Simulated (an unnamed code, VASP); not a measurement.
# ZrTaS3 in VASP and in the unnamed code

INCAR

```
ALGO = Normal
EDIFF = 1E-7
EDIFFG = -0.04
ENCUT = 600
GGA = PE
IBRION = 2
ISIF = 3
ISMEAR = 0
ISPIN = 2
LASPH = True
LCHARG = False
LMAXMIX = 4
LORBIT = 11
LREAL = False
LWAVE = False
MAGMOM = 0 1 0 0 0
NELM = 150
NSW = 90
PREC = Accurate
SIGMA = 0.1
```

The input KPOINTS:

```
k-points
0
Gamma
  4 4 4
```

The input POSCAR:

```
ZrTaS3
1.0
    4.4812502300      0.0000000000      0.0000000000
    0.0000000000      4.4812502300      0.0000000000
    0.0000000000      0.0000000000      4.4812502300
Zr Ta S
1 1 3
Direct
    0.0000000000      0.0000000000      0.0000000000
    0.5000000000      0.5000000000      0.5000000000
    0.5000000000      0.0000000000      0.0000000000
    0.0000000000      0.5000000000      0.0000000000
    0.0000000000      0.0000000000      0.5000000000
```

Input for the unnamed code:

```yaml
crystal:
  lattice:
    - [4.48125023, 0.0, 0.0]
    - [0.0, 4.48125023, 0.0]
    - [0.0, 0.0, 4.48125023]
  atoms:
    - { symbol: Zr, position: [0.0, 0.0, 0.0] }
    - { symbol: Ta, position: [0.5, 0.5, 0.5], spin: 1.0 }
    - { symbol: S, position: [0.5, 0.0, 0.0] }
    - { symbol: S, position: [0.0, 0.5, 0.0] }
    - { symbol: S, position: [0.0, 0.0, 0.5] }
basis:
  ecutwfc: 420
kpoints:
  mp_grid: { grid: [4, 4, 4] }
hamiltonian:
  xc: pbe
scf:
  occupations: { method: gaussian, width: 0.1 }
  lower_state_search: "off"
output:
  forces: true
  stress: true
  eigenvalues: true
  populations: true
magnetization:
  spin_polarized: true
relax:
  adjacent_minimum: "off"
  f_tol: 0.04
  max_steps: 70
  cell: { stress_tol: 0.4 }
```

Change from the starting cell: species swapped into the CeRu3C type (Pm-3m, No. 221).

Alike in both runs: task relaxation of cell and atoms; functional PBE; k mesh 4 × 4 × 4; occupations gaussian, width 0.1 eV; collinear spin.

|  | VASP | unnamed code |
| --- | --- | --- |
| version | VASP 6.6.1 | unnamed code |
| potentials or method | VASP PAW PBE potentials, release 64 (Zr_sv, Ta_pv, S), cutoff 600 eV | scalar-relativistic, plane waves, PAW |
| valence electrons in the cell | 41 | 43 |

```tsv
	VASP	unnamed code	unnamed code less VASP
gap on the k mesh at the Fermi level, each at its own relaxed structure (eV)	none	none	-
net moment per atom (μB)	0.53	0.53	-0.002
size of the moment on the site where the two differ most (μB)	1.98	2.34	+0.363
relaxed volume (Å³/atom)	23.39	23.20	-0.191
relaxed length of the cell vector where the two differ most in proportion (Å)	4.890	4.877	-0.0133
```

Site moments also hang on the region over which each program counts them. A gap of «none» marks a metal or a gap that the smearing closes. VASP's potentials hold 41 valence electrons a cell and the unnamed code's 43, so a difference there can come from the potentials and not from the codes.

Neither program's run includes spin-orbit coupling. Noted on VASP's run: the volume moved by over 15 %; too few bands were computed for a metal, which may touch its energy and stress.

Cost of the runs:

- unnamed code: 13 s of wall time on 1 thread of an Intel Xeon Platinum 8488C (Sapphire Rapids), started by `dft run input.yaml --threads 1 --pin off --max-ram 2560MiB --backend cpu --events-out ev --progress --plain --runs-dir out`.

Each run was timed once on a host shared with other jobs, which can slow it. The unnamed code's time covers its whole relaxation, of 5 steps. The unnamed code was a development build.

Follow-up:

The output of the VASP run above holds a warning:

```
Your highest band is occupied at some k-points! Unless you are
performing a calculation for an insulator or semiconductor, without
unoccupied bands, you have included TOO FEW BANDS!! Please increase
the parameter NBANDS in file INCAR to ensure that the highest band
is unoccupied at all k-points. It is always recommended to include
a few unoccupied bands to accelerate the convergence of
molecular-dynamics runs (even for insulators or semiconductors),
since the presence of unoccupied bands improves wavefunction
prediction and helps to suppress 'band-crossings'.
```

With 25 bands the highest one wasn't always empty. A run without an empty band can't tell whether further states should be occupied, and if they should, its results are off.

So the calculation was run again with this line in the INCAR, all else as before:

```
NBANDS = 35
```

The warning no longer appears.

|  | first run | second run |
| --- | --- | --- |
| energy per atom, σ → 0 (eV) | -6.3584 | -6.2531 |
| relaxed volume per atom (Å³) | 23.39 | 22.65 |
| relaxed length of the first cell vector (Å) | 4.890 | 4.838 |
| size of the cell's net moment (μB) | 2.67 | 0.00 |

With the change the net moment falls by 2.67 μB and the energy per atom rises by 0.1053 eV. The two runs also end with different moments, so these changes include that of the magnetic state. The second has the higher free energy, so it isn't the ground state, and its values don't replace the first's.

Both runs used VASP 6.6.1, the later one in a build with local bug fixes that don't change this comparison.
